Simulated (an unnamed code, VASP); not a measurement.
# SnTeS in two plane-wave programs, part 3 of 3

Aim: how closely do two programs agree when they are given the same cell, functional and k mesh? The cell is taken from a series of runs on this material, whose earlier steps may have relaxed, scaled, displaced or heated it; both programs get it as it stands.

VASP 6.6.1 and the unnamed code.

So far: Set-up; the unnamed code: zone-centre phonons, PBE, pair 1; VASP: zone-centre phonons, PBE, pair 1; Comparison.

## 5. VASP: zone-centre phonons, PBE, pair 2

Level of this step: PBE; plane waves and PAW (Sn_d, S, Te) (VASP).

Second derivatives magnify differences that forces hide, and they need a tight electronic threshold.

File INCAR:

```
SYSTEM = SnTeS
PREC = Accurate
ENCUT = 500
EDIFF = 1E-08
NELM = 120
ISMEAR = 1
SIGMA = 0.2
LREAL = .FALSE.
ALGO = Normal
GGA = PE
NBANDS = 19
LORBIT = 11
LWAVE = .FALSE.
LCHARG = .FALSE.
ISIF = 2
LDIPOL = .TRUE.
IDIPOL = 3
DIPOL = 0.5 0.5 0.332
LVHAR = .TRUE.
IBRION = 8
LASPH = .TRUE.
GGA_COMPAT = .FALSE.
NELMDL = -8
KPAR = 2
```

File POSCAR:

```
SnTeS
1.0
    3.8561403294      0.0000000000      0.0000000000
   -1.9280701647      3.3395154858      0.0000000000
    0.0000000000      0.0000000000     30.0000000000
Sn S Te
1 1 1
Direct
    0.0000000000      0.0000000000      0.3376637563
    0.3333333333      0.6666666667      0.3853495434
    0.6666666667      0.3333333333      0.2736533669
```

File KPOINTS:

```
Automatic mesh
0
Gamma
12 12 1
0 0 0
```

PAW data sets: Sn_d, S and Te (PBE family, release 64).

Launch:

```console
$ mpirun -np 2 vasp_std
```

Numbers of over 12 decimals in the logs are rounded to 6 here.

Log:

```text
[... set-up lines as in an earlier step ...]
 entering main loop
       N       E                     dE             d eps       ncg     rms          rms(c)
DAV:   1     0.167354274466E+03    0.16735E+03   -0.10175E+04   874   0.986E+02
DAV:   2     0.865012366597E+01   -0.15870E+03   -0.15424E+03   920   0.212E+02
DAV:   3    -0.112306952443E+02   -0.19881E+02   -0.19764E+02   946   0.840E+01
DAV:   4    -0.118395068609E+02   -0.60881E+00   -0.60724E+00  1036   0.174E+01
[...]
DAV:  31    -0.115288627707E+02   -0.84196E-07   -0.27438E-10   684   0.867E-05    0.466E-05
DAV:  32    -0.115288628044E+02   -0.33740E-07    0.77996E-11   795   0.868E-05    0.711E-05
DAV:  33    -0.115288628099E+02   -0.54547E-08    0.37245E-10   671   0.320E-05
   1 F= -.11528863E+02 E0= -.11528503E+02  d E =-.108080E-02
 Linear response reoptimize wavefunctions to high precision
DAV:   1    -0.115288628154E+02   -0.54774E-08    0.37089E-10   708   0.237E-05
DAV:   2    -0.115288628154E+02   -0.32742E-10    0.39505E-10   643   0.839E-06
 Linear response DOF=           6
 Linear response progress:
[...]
RMM:   9    -0.421282491692E-01   -0.68612E-07    0.17777E-07  6211   0.114E-04    0.187E-05
RMM:  10    -0.421282261347E-01    0.23035E-07    0.39582E-08  5990   0.378E-05    0.831E-06
RMM:  11    -0.421282229441E-01    0.31906E-08    0.98396E-09  6033   0.194E-05    0.213E-06
 first order change of Fermi-energy  -0.31956E-04
 force on displaced ion       3 direction 1 :  -1.747  -0.000   0.000
 Linear response progress:
  Degree of freedom:   6/  6
       N       E                     dE             d eps       ncg     rms          rms(c)
RMM:   1    -0.820587970097E-01   -0.82059E-01    0.50032E-02  1550   0.151E+00
RMM:   2    -0.732667830200E-01    0.87920E-02   -0.90556E-03  1463   0.461E-01    0.213E-01
RMM:   3    -0.733816978153E-01   -0.11491E-03   -0.59390E-03  1427   0.318E-01    0.195E-01
RMM:   4    -0.708975172583E-01    0.24842E-02   -0.83612E-04  1292   0.139E-01    0.624E-02
[...]
RMM:  24    -0.711807960008E-01   -0.59273E-07    0.83645E-09  1381   0.639E-06    0.404E-07
RMM:  25    -0.711808158856E-01   -0.19885E-07    0.53037E-09  1254   0.550E-06    0.279E-07
RMM:  26    -0.711808181926E-01   -0.23070E-08    0.78521E-09  1095   0.498E-06    0.146E-07
 first order change of Fermi-energy  -0.11420E+01
 force on displaced ion       3 direction 3 :   0.000  -0.000  -5.704
 Linear response finished
```

Parts of OUTCAR (step 5):

```text
  Total        0.4784390      0.4784390     -0.0007760      0.0000000      0.0000000      0.0000000
  in kB        1.9841734      1.9841734     -0.0032182      0.0000000      0.0000000      0.0000000
  external PRESSURE =       1.3217096 kB  Pullay stress =       0.0000000 kB

 POSITION                                       TOTAL-FORCE (eV/Angst)
 -----------------------------------------------------------------------------------
      0.00000      0.00000     10.12991         0.000000      0.000000      0.005022
     -0.00000      2.22634     11.56049        -0.000000      0.000000      0.002131
      1.92807      1.11317      8.20960         0.000000     -0.000000     -0.007152
 -----------------------------------------------------------------------------------
    total drift:                                0.000000     -0.000000     -0.001169

[... 2 further parts left out ...]
```

## 6. The unnamed code: zone-centre phonons, PBE, pair 2

The same cell, functional, mesh and smearing now go to the unnamed code, which takes its cutoff from its data sets.

The cell is taken from a series of runs on this material, whose earlier steps may have relaxed, scaled, displaced or heated it; both programs get it as it stands.

File input.yaml:

```yaml
crystal:
  lattice:
    - [3.8561403294, 0.0, 0.0]
    - [-1.9280701647, 3.3395154858, 0.0]
    - [0.0, 0.0, 30.0]
  atoms:
    - { symbol: Sn, position: [0.0, 0.0, 0.3376637563] }
    - { symbol: S, position: [0.3333333333, 0.6666666667, 0.3853495434] }
    - { symbol: Te, position: [0.6666666667, 0.3333333333, 0.2736533669] }
  periodic: [true, true, false]
kpoints:
  mp_grid: { grid: [12, 12, 1] }
hamiltonian:
  xc: pbe
  pseudopotentials: { kind: paw, paw: { folder: soft_1 } }
scf:
  occupations: { method: methfessel_paxton, width: 0.2 }
output:
  eigenvalues: true
phonons:
  method: dfpt
```

Launch:

```console
$ dft run input.yaml --threads 8 --pin off --max-ram 16384MiB --backend cpu --events-out ev --progress --plain --runs-dir out
```

Log:

```text
[...]
Crystal: 3 atoms, lattice volume = 386.329 Å³
Basis set: ecut = 420 eV, 7601 PW (Γ), exchange–correlation on 54×54×432 points (8 copies of the dense FFT grid, shifted against one another)
Bands: 22, of which v1, the nominal top of the filled ones, is band 18 counted from 1 (17 counted from 0)
Symmetry: 6 space group operations
k-points: 43 of 144 (irreducible under 2 space group operations, time reversal used)
[...]
k-point 2: bands = [... 14 lower, -7.3765, -7.1234, -6.5261, -5.1530, -3.9876, -2.1346, -0.9514, -0.9309]
  k-point 42: bands = [... 14 lower, -9.1609, -8.2542, -7.1809, -6.4425, -4.3623, -1.5425, -0.8469, -0.3125]
  ° read free of the cell's end (the report's vacuum.weakly_bound_levels)
[...]
ASR residual: 7.338e-5 → 0.000e0 eV/Å²; symmetrization residual: 2.342e-5 eV/Å²
  ASR residual per site (eV/Å²): 7.34e-5 1.62e-5 1.22e-5
  Γ frequencies (cm⁻¹): 0.00 0.00 0.00 82.70 82.70 135.41 165.99 165.99 290.22
[...]
[key lines of the parts left out:]
SCF converged after 11 iterations
Free energy (F): -13906.836982 eV
Fermi energy:    -5.127063 eV
```

Elapsed: 83 s, on 8 threads of Arm Neoverse N1, shared host; peak memory 1.8 GiB.

## 7. Comparison

What differs besides the data sets and the points named for the pairs above, as far as they apply: the data sets hold 36 valence electrons in the unnamed code (on its PAW soft_1 files) and 26 in VASP. Total energies have different zeros and are not compared.

Both answers:

```csv
quantity,unnamed code,VASP,difference
frequency 1 of the sorted lists (cm⁻¹),0.0,-49.8,+49.8
```

That frequency is where the two lists differ most. Here are all the zone-centre modes by rising frequency (cm⁻¹; imaginary ones negative). Three are rigid translations and should lie at zero:

```csv
program,modes
unnamed code,"0.0, 0.0, 0.0, 82.7, 82.7, 135.4, 166.0, 166.0, 290.2"
VASP,"-49.8, -0.4, -0.4, 83.1, 83.1, 125.3, 164.8, 164.8, 300.7"
```

Not compared: the zone-centre modes one by one (VASP has an acoustic mode far from zero). Where the cell holds vacuum, a pressure given here is an average over it and none of the material.

## 8. Outcome

| Property | Result |
| --- | --- |
| difference in frequency 1 of the sorted lists (zone-centre phonons, PBE, pair 1) | 50 cm⁻¹ |
| difference in frequency 1 of the sorted lists (zone-centre phonons, PBE, pair 2) | 50 cm⁻¹ |

**Reading.** The difference in frequency 1 of the sorted lists is 50 cm⁻¹ (zone-centre phonons, PBE, pair 1). The data sets hold unlike numbers of valence electrons (36 in the unnamed code and 26 in VASP), so part of the differences may come from the potentials. What causes the difference of the zone-centre phonons, PBE, pair 1 pair stays open here. What causes the difference of the zone-centre phonons, PBE, pair 2 pair stays open here. Such differences can come from data sets, numerical settings and the points named under the comparisons, not from the functional's error against experiment.

## A fault in the set-up: the dipole correction in a response run

Step 3, named below, is in an earlier part.

The input of VASP's phonon run in step 5 combines linear response (IBRION = 8) with the dipole correction (LDIPOL). VASP doesn't warn of that, but in this version the combination can spoil the modes that move atoms along the normal. The modes show it: a free slab can be moved in any direction at no cost, so three of them must be zero, yet only two lie within 10 cm⁻¹ of zero.

The rerun leaves the dipole correction out. Changes to INCAR:

```diff
-LDIPOL = .TRUE.
-IDIPOL = 3
-DIPOL = 0.5 0.5 0.332
-LVHAR = .TRUE.
-KPAR = 2
+KPAR = 8
```

KPAR shares the k points among the ranks. The runs of the test:

| run | LDIPOL |
| --- | --- |
| first run | on |
| rerun | off |
| finite displacements | on |

The modes in cm⁻¹, with imaginary ones negative and each column sorted, so that a row need not be the same vibration throughout:

| no. | first run | rerun | finite displacements | unnamed code, unchanged |
| --- | --- | --- | --- | --- |
| 1 | -49.8 | -0.4 | -0.4 | 0.0 |
| 2 | -0.4 | -0.4 | -0.4 | 0.0 |
| 3 | -0.4 | -0.2 | 0.0 | 0.0 |
| 4 | 83.1 | 83.1 | 83.1 | 82.7 |
| 5 | 83.1 | 83.1 | 83.1 | 82.7 |
| 6 | 125.3 | 135.7 | 135.9 | 135.4 |
| 7 | 164.8 | 164.7 | 164.8 | 166.0 |
| 8 | 164.8 | 164.7 | 164.8 | 166.0 |
| 9 | 300.7 | 290.5 | 290.8 | 290.2 |

Finite displacements (IBRION = 6) are an independent check, and do work with the dipole correction. Row by row, the rerun and that check differ by at most 0.4 cm⁻¹. The first run was on 2 MPI ranks of Intel Xeon Platinum 8375C at 2.90GHz (Ice Lake), shared host. The new runs used another build of VASP 6.6.1, on 8 MPI ranks of AMD EPYC (Zen 3) in a virtual machine, shared host.

Other runs of this study shared this setting, and were rerun too (modes are numbered from the lowest):

| run | quantity | first | rerun |
| --- | --- | --- | --- |
| PBE phonon run, first cell vector 3.895 Å (step 3) | mode 1 (cm⁻¹) | -49.7 | -0.5 |
|  | mode 6 (cm⁻¹) | 126.3 | 136.7 |

Row by row, the first run and the rerun differ most at no. 1 (-49.8 against -0.4 cm⁻¹), no. 6 (125.3 against 135.7 cm⁻¹) and no. 9 (300.7 against 290.5 cm⁻¹). Row by row, the rerun and the unnamed code differ by at most 1.4 cm⁻¹. The new values replace the first ones. The other numbers above are still those of the first settings.

[Lines on the potential files, build, host, timing and source positions are cut from VASP's logs without a mark.]

[Logs are printed without paths, hosts, clocks, repeated set-up lines and the standing remarks that a program may print on its own settings, such as how far it seeks lower states.]

[Hosts, paths, dates, database ids (printed as entryN), source tags and the programs' standing remarks are cut or masked in the printed files.]

[VASP runs that did not converge can be left out without a line of their own.]
